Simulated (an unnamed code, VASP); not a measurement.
# As in two plane-wave programs

Aim: how closely do two programs agree when they are given the same cell, functional and k mesh? The cell is taken from a series of runs on this material, whose earlier steps may have relaxed, scaled, displaced or heated it; both programs get it as it stands.

Calculated with the unnamed code; plane waves, with VASP 6.6.1 beside it; PBE.

## (1) Set-up

The cell holds 2 atoms: 2 As. Cell: a = 3.787 Å, b = 3.787 Å, c = 26.580 Å, α = 90.0°, β = 90.0°, γ = 120.0°. Vacuum lies along c.

Coordinates:

```xyz
2
Lattice="3.7866 0.0000 0.0000 -1.8933 3.2792 0.0000 0.0000 0.0000 26.5800" Properties=species:S:1:pos:R:3
As    0.0000    2.1862   10.6725
As    1.8933    1.0931    9.3275
```

## (2) VASP: zone-centre phonons, PBE

Second derivatives magnify differences that forces hide, and they need a tight electronic threshold.

Lines of VASP's logs that name or quote its potential files are left out.

Contents of INCAR:

```
SYSTEM = As
PREC = Accurate
ENCUT = 500
EDIFF = 1E-08
NELM = 120
ISMEAR = 0
SIGMA = 0.01
LREAL = .FALSE.
ALGO = Normal
GGA = PE
NBANDS = 11
LORBIT = 11
LWAVE = .FALSE.
LCHARG = .FALSE.
ISIF = 2
LDIPOL = .TRUE.
IDIPOL = 3
DIPOL = 0.5 0.5 0.376
LVHAR = .TRUE.
IBRION = 8
LASPH = .TRUE.
GGA_COMPAT = .FALSE.
EFERMI = MIDGAP
NELMDL = -8
KPAR = 2
```

Contents of POSCAR:

```
As
1.0
    3.7865506770      0.0000000000      0.0000000000
   -1.8932753385      3.2792490789      0.0000000000
    0.0000000000      0.0000000000     26.5800000000
As
2
Direct
    0.3333333333      0.6666666667      0.4015231746
    0.6666666667      0.3333333333      0.3509222731
```

Contents of KPOINTS:

```
Automatic mesh
0
Gamma
9 9 1
0 0 0
```

Potentials, in the order of the species: As (PBE family, release 64).

On the command line:

```console
$ mpirun -np 2 vasp_std
```

Numbers of over 12 decimals in the logs are rounded to 6 here.

Output:

```text
[banner, memory and clock lines left out]
running    2 mpi-ranks, on    1 nodes
 distrk:  each k-point on    1 cores,    2 groups
 distr:  one band on    1 cores,    1 groups

 POSCAR found type information on POSCAR As
 POSCAR found :  1 types and       2 ions
 LDA part: xc-table for (Slater+PW92), standard interpolation
 POSCAR, INCAR and KPOINTS ok, starting setup
 FFT: planning ... GRIDC
 FFT: planning ... GRID_SOFT
 FFT: planning ... GRID
 WAVECAR not read
 entering main loop
       N       E                     dE             d eps       ncg     rms          rms(c)
DAV:   1     0.629414708457E+02    0.62941E+02   -0.25454E+03   264   0.543E+02
DAV:   2    -0.240007440385E+01   -0.65342E+02   -0.59396E+02   435   0.852E+01
DAV:   3    -0.922625934901E+01   -0.68262E+01   -0.68134E+01   399   0.403E+01
DAV:   4    -0.928924923599E+01   -0.62990E-01   -0.62970E-01   336   0.467E+00
DAV:   5    -0.928982916150E+01   -0.57993E-03   -0.57992E-03   370   0.496E-01
DAV:   6    -0.928983270273E+01   -0.35412E-05   -0.35413E-05   359   0.330E-02
DAV:   7    -0.928983272090E+01   -0.18171E-07   -0.18087E-07   375   0.231E-03
DAV:   8    -0.928983272097E+01   -0.67757E-10   -0.89929E-10   378   0.173E-04    0.299E+00
DAV:   9    -0.925551485919E+01    0.34318E-01   -0.18301E-02   303   0.762E-01    0.181E+00
DAV:  10    -0.923702505674E+01    0.18490E-01   -0.41155E-02   306   0.113E+00    0.126E-01
DAV:  11    -0.923710105650E+01   -0.76000E-04   -0.27668E-03   322   0.298E-01    0.676E-02
DAV:  12    -0.923711612533E+01   -0.15069E-04   -0.33866E-04   368   0.105E-01    0.180E-02
DAV:  13    -0.923710841667E+01    0.77087E-05   -0.30797E-05   329   0.300E-02    0.949E-03
DAV:  14    -0.923713779106E+01   -0.29374E-04   -0.33658E-05   296   0.227E-02    0.506E-03
[...]
DAV:  18    -0.923727437735E+01   -0.10593E-04   -0.40466E-07   361   0.291E-03    0.923E-04
DAV:  19    -0.923728425944E+01   -0.98821E-05   -0.37746E-07   340   0.191E-03    0.942E-04
DAV:  20    -0.923728741891E+01   -0.31595E-05   -0.88925E-08   363   0.987E-04    0.471E-04
DAV:  21    -0.923728942629E+01   -0.20074E-05   -0.34885E-08   306   0.555E-04    0.661E-04
DAV:  22    -0.923729028454E+01   -0.85824E-06   -0.17194E-08   331   0.382E-04    0.535E-05
DAV:  23    -0.923729055963E+01   -0.27509E-06   -0.32563E-09   354   0.150E-04    0.739E-05
DAV:  24    -0.923729071022E+01   -0.15059E-06   -0.27687E-09   304   0.113E-04    0.693E-06
DAV:  25    -0.923729071814E+01   -0.79204E-08    0.62446E-10   249   0.235E-05
   1 F= -.92372907E+01 E0= -.92372907E+01  d E =0.000000E+00
 Linear response reoptimize wavefunctions to high precision
DAV:   1    -0.923729072705E+01   -0.89160E-08    0.57755E-10   333   0.185E-05
DAV:   2    -0.923729072695E+01    0.98680E-10    0.67796E-10   229   0.211E-06
 Linear response DOF=           2
 Linear response progress:
  Degree of freedom:   1/  2
       N       E                     dE             d eps       ncg     rms          rms(c)
RMM:   1    -0.399098010556E-01   -0.39910E-01    0.38937E-02  2188   0.107E+00
RMM:   2    -0.387295088801E-01    0.11803E-02   -0.20169E-03  1463   0.250E-01    0.560E-02
RMM:   3    -0.386718313881E-01    0.57677E-04   -0.88586E-05  1428   0.443E-02    0.327E-02
RMM:   4    -0.386435334259E-01    0.28298E-04   -0.37903E-05  1607   0.296E-02    0.373E-03
RMM:   5    -0.386346919764E-01    0.88414E-05   -0.16914E-06  1618   0.498E-03    0.936E-04
RMM:   6    -0.386314978642E-01    0.31941E-05    0.10018E-06  1661   0.123E-03    0.321E-04
RMM:   7    -0.386302253898E-01    0.12725E-05   -0.29155E-07  1673   0.585E-04    0.569E-05
RMM:   8    -0.386302707168E-01   -0.45327E-07   -0.82527E-08  1760   0.938E-05    0.303E-05
RMM:   9    -0.386303060808E-01   -0.35364E-07    0.94256E-09  1667   0.527E-05    0.108E-05
RMM:  10    -0.386302956584E-01    0.10422E-07    0.19249E-08  1718   0.316E-05    0.259E-06
RMM:  11    -0.386302958198E-01   -0.16140E-09    0.59092E-09  1748   0.734E-06    0.744E-07
 first order change of Fermi-energy   0.97304E-04
 force on displaced ion       1 direction 1 :  -6.596  -0.004  -0.000
 Linear response progress:
  Degree of freedom:   2/  2
       N       E                     dE             d eps       ncg     rms          rms(c)
RMM:   1    -0.602266557981E-01   -0.60227E-01    0.25142E-02   596   0.935E-01
RMM:   2    -0.592025988021E-01    0.10241E-02   -0.11511E-03   492   0.204E-01    0.142E-01
RMM:   3    -0.573126116257E-01    0.18900E-02   -0.34787E-03   483   0.186E-01    0.848E-02
RMM:   4    -0.569033109181E-01    0.40930E-03   -0.18101E-04   477   0.617E-02    0.408E-02
RMM:   5    -0.567618922967E-01    0.14142E-03   -0.18905E-04   486   0.593E-02    0.130E-02
RMM:   6    -0.568662016887E-01   -0.10431E-03   -0.88128E-06   503   0.146E-02    0.634E-03
RMM:   7    -0.569546199717E-01   -0.88418E-04   -0.23502E-06   506   0.695E-03    0.243E-03
RMM:   8    -0.569859967056E-01   -0.31377E-04   -0.12914E-06   493   0.358E-03    0.109E-03
RMM:   9    -0.570298668291E-01   -0.43870E-04   -0.18007E-06   495   0.376E-03    0.826E-04
RMM:  10    -0.570387878899E-01   -0.89211E-05   -0.12574E-06   516   0.253E-03    0.306E-04
RMM:  11    -0.570391545422E-01   -0.36665E-06   -0.20782E-07   502   0.868E-04    0.174E-04
RMM:  12    -0.570369573604E-01    0.21972E-05   -0.32561E-07   529   0.100E-03    0.110E-04
RMM:  13    -0.570344210210E-01    0.25363E-05   -0.10998E-07   511   0.534E-04    0.661E-05
RMM:  14    -0.570332559904E-01    0.11650E-05   -0.23086E-08   527   0.235E-04    0.320E-05
RMM:  15    -0.570326167368E-01    0.63925E-06   -0.73556E-09   519   0.123E-04    0.150E-05
RMM:  16    -0.570328783235E-01   -0.26159E-06   -0.48012E-09   504   0.448E-05    0.812E-06
RMM:  17    -0.570328967060E-01   -0.18382E-07   -0.38789E-08   521   0.375E-05    0.582E-06
RMM:  18    -0.570333575182E-01   -0.46081E-06   -0.83069E-08   520   0.271E-05    0.286E-06
RMM:  19    -0.570334213705E-01   -0.63852E-07   -0.70930E-08   486   0.823E-06    0.155E-06
RMM:  20    -0.570335797043E-01   -0.15833E-06   -0.44901E-09   479   0.975E-06    0.716E-07
RMM:  21    -0.570336077428E-01   -0.28039E-07   -0.13154E-08   459   0.520E-06    0.529E-07
RMM:  22    -0.570336274807E-01   -0.19738E-07   -0.21145E-09   442   0.546E-06    0.218E-07
RMM:  23    -0.570336281167E-01   -0.63605E-09   -0.78925E-09   422   0.447E-06    0.121E-07
 first order change of Fermi-energy   0.14536E+01
 force on displaced ion       1 direction 3 :   0.000   0.000 -11.326
 Linear response finished
```

Parts of OUTCAR (step 2):

```text
ion  position               nearest neighbor table
   1  0.333  0.667  0.402-   2 2.57   2 2.57   2 2.57
   2  0.667  0.333  0.351-   1 2.57   1 2.57   1 2.57

  LATTYP: Found a hexagonal cell.
 ALAT       =     3.7865506770
 C/A-ratio  =     7.0195812145

 Subroutine GETGRP returns: Found 12 space group operations
 (whereof  6 operations were pure point group operations)

The static configuration has the point symmetry C_3v.
 The point group associated with its full space group is D_3d.

 Found     12 irreducible k-points:

   k-points           NKPTS =     12   k-points in BZ     NKDIM =     12   number of bands    NBANDS=     11

   dimension x,y,z NGX =    28 NGY =   28 NGZ =  196
   dimension x,y,z NGXF=    56 NGYF=   56 NGZF=  392

   ENCUT  =  500.0 eV  36.75 Ry    6.06 a.u.   6.90  6.90 48.46*2*pi/ulx,y,z

   NELECT =      10.0000    total number of electrons

 k-points in reciprocal lattice and weights: Automatic mesh
   0.00000000  0.00000000  0.00000000       0.012
   0.11111111 -0.00000000  0.00000000       0.074
   0.22222222 -0.00000000  0.00000000       0.074
   0.33333333 -0.00000000  0.00000000       0.074
   0.44444444 -0.00000000  0.00000000       0.074
   0.11111111  0.11111111  0.00000000       0.074
   0.22222222  0.11111111  0.00000000       0.148
   0.33333333  0.11111111  0.00000000       0.148
   0.44444444  0.11111111  0.00000000       0.074
   0.22222222  0.22222222  0.00000000       0.074
   0.33333333  0.22222222  0.00000000       0.148
   0.33333333  0.33333333  0.00000000       0.025

 dipolmoment           0.000000      0.000000      0.000000 electrons x Angstroem

 average (electrostatic) potential at core
       1 -58.4187       2 -58.4187

  Total       -1.8625813     -1.8625813      0.0841084      0.0000000      0.0000000      0.0000000
  in kB       -9.0417535     -9.0417535      0.4082976      0.0000000      0.0000000      0.0000000
  external PRESSURE =      -5.8917365 kB  Pullay stress =       0.0000000 kB

  energy-cutoff  :      500.00
  volume of cell :      330.04
      direct lattice vectors                 reciprocal lattice vectors
     3.786550677  0.000000000  0.000000000     0.264092596  0.152473932  0.000000000
    -1.893275339  3.279249079  0.000000000     0.000000000  0.304947863  0.000000000
     0.000000000  0.000000000 26.580000000     0.000000000  0.000000000  0.037622272

 POSITION                                       TOTAL-FORCE (eV/Angst)
 -----------------------------------------------------------------------------------
     -0.00000      2.18617     10.67249         0.000000      0.000000      0.063828
      1.89328      1.09308      9.32751        -0.000000      0.000000     -0.063828
 -----------------------------------------------------------------------------------
    total drift:                                0.000000      0.000000      0.000002

 Eigenvectors and eigenvalues of the dynamical matrix
 ----------------------------------------------------

   1 f  =    8.596020 THz    54.010388 2PiTHz  286.732373 cm-1    35.550267 meV
             X         Y         Z           dx          dy          dz
     -0.000000  2.186166 10.672486     0.000000    0.000000    0.707107
      1.893275  1.093083  9.327514     0.000000    0.000000   -0.707107

   2 f  =    6.560055 THz    41.218042 2PiTHz  218.819886 cm-1    27.130196 meV
             X         Y         Z           dx          dy          dz
     -0.000000  2.186166 10.672486     0.707107    0.000000    0.000000
      1.893275  1.093083  9.327514    -0.707107   -0.000000    0.000000

   3 f  =    6.560055 THz    41.218042 2PiTHz  218.819886 cm-1    27.130196 meV
             X         Y         Z           dx          dy          dz
     -0.000000  2.186166 10.672486    -0.000000   -0.707107    0.000000
      1.893275  1.093083  9.327514    -0.000000    0.707107    0.000000

   4 f  =    0.000000 THz     0.000000 2PiTHz    0.000001 cm-1     0.000000 meV
             X         Y         Z           dx          dy          dz
     -0.000000  2.186166 10.672486     0.655978   -0.263995    0.000000
      1.893275  1.093083  9.327514     0.655978   -0.263995    0.000000

   5 f  =    0.000000 THz     0.000000 2PiTHz    0.000000 cm-1     0.000000 meV
             X         Y         Z           dx          dy          dz
     -0.000000  2.186166 10.672486     0.000000    0.000000    0.707107
      1.893275  1.093083  9.327514     0.000000    0.000000    0.707107

   6 f/i=    0.000000 THz     0.000000 2PiTHz    0.000001 cm-1     0.000000 meV
             X         Y         Z           dx          dy          dz
     -0.000000  2.186166 10.672486     0.263995    0.655978   -0.000000
      1.893275  1.093083  9.327514     0.263995    0.655978    0.000000

 ELASTIC MODULI CONTR FROM IONIC RELAXATION (kBar)
 Direction    XX          YY          ZZ          XY          YZ          ZX
 --------------------------------------------------------------------------------
 XX         -14.0101     -9.2998    -33.6424      0.0000    -11.1979      0.0000
 YY          -9.2998    -14.0101    -33.6424      0.0000     11.1979      0.0000
 ZZ         -33.6424    -33.6424    -97.1097      0.0000      0.0000      0.0000
 XY           0.0000      0.0000      0.0000     -2.3552     -0.0000    -11.3951
 YZ         -11.1979     11.1979      0.0000     -0.0000    -53.2418      0.0000
 ZX           0.0000      0.0000      0.0000    -11.3951      0.0000    -55.1334
 --------------------------------------------------------------------------------

 vacuum level on the upper side and lower side of the slab         1.298         1.298
```

The gap is read on the k-mesh alone, so it is an upper bound where the band edges lie off the mesh. Energies printed during the response cycles are not total energies of the cell.

## A check: the dipole correction in a response run

The input of VASP's phonon run in step 2 combines linear response (IBRION = 8) with the dipole correction (LDIPOL). VASP doesn't warn of that, but in this version the combination can spoil the modes that move atoms along the normal.

The rerun leaves the dipole correction out. Changes to INCAR:

```diff
-LDIPOL = .TRUE.
-IDIPOL = 3
-DIPOL = 0.5 0.5 0.376
-LVHAR = .TRUE.
```

The runs of the test:

| run | LDIPOL |
| --- | --- |
| first run | on |
| rerun | off |
| finite displacements | on |

The modes in cm⁻¹, with imaginary ones negative and each column sorted, so that a row need not be the same vibration throughout:

| no. | first run | rerun | finite displacements |
| --- | --- | --- | --- |
| 1 | 0.0 | 0.0 | 0.0 |
| 2 | 0.0 | 0.0 | 0.0 |
| 3 | 0.0 | 0.0 | 0.0 |
| 4 | 218.8 | 218.8 | 218.5 |
| 5 | 218.8 | 218.8 | 218.5 |
| 6 | 286.7 | 286.6 | 286.6 |

Finite displacements (IBRION = 6) are an independent check, and do work with the dipole correction. Row by row, the rerun and that check differ by at most 0.4 cm⁻¹. Differences are taken before rounding. The first run was on 2 MPI ranks of Intel Xeon Platinum 8488C (Sapphire Rapids), shared host. The new runs used another build of VASP 6.6.1, on 2 MPI ranks of AMD EPYC (Zen 3) in a virtual machine, shared host.

Row by row, the first run and the rerun differ by at most 0.2 cm⁻¹. The other numbers above are still those of the first settings.

[end of part 1 of 2]

[Lines on the potential files, build, host, timing and source positions are cut from VASP's logs without a mark.]

[Logs are printed without paths, hosts, clocks, repeated set-up lines and the standing remarks that a program may print on its own settings, such as how far it seeks lower states.]

[Hosts, paths, dates, database ids (printed as entryN), source tags and the programs' standing remarks are cut or masked in the printed files.]

[VASP runs that did not converge can be left out without a line of their own.]
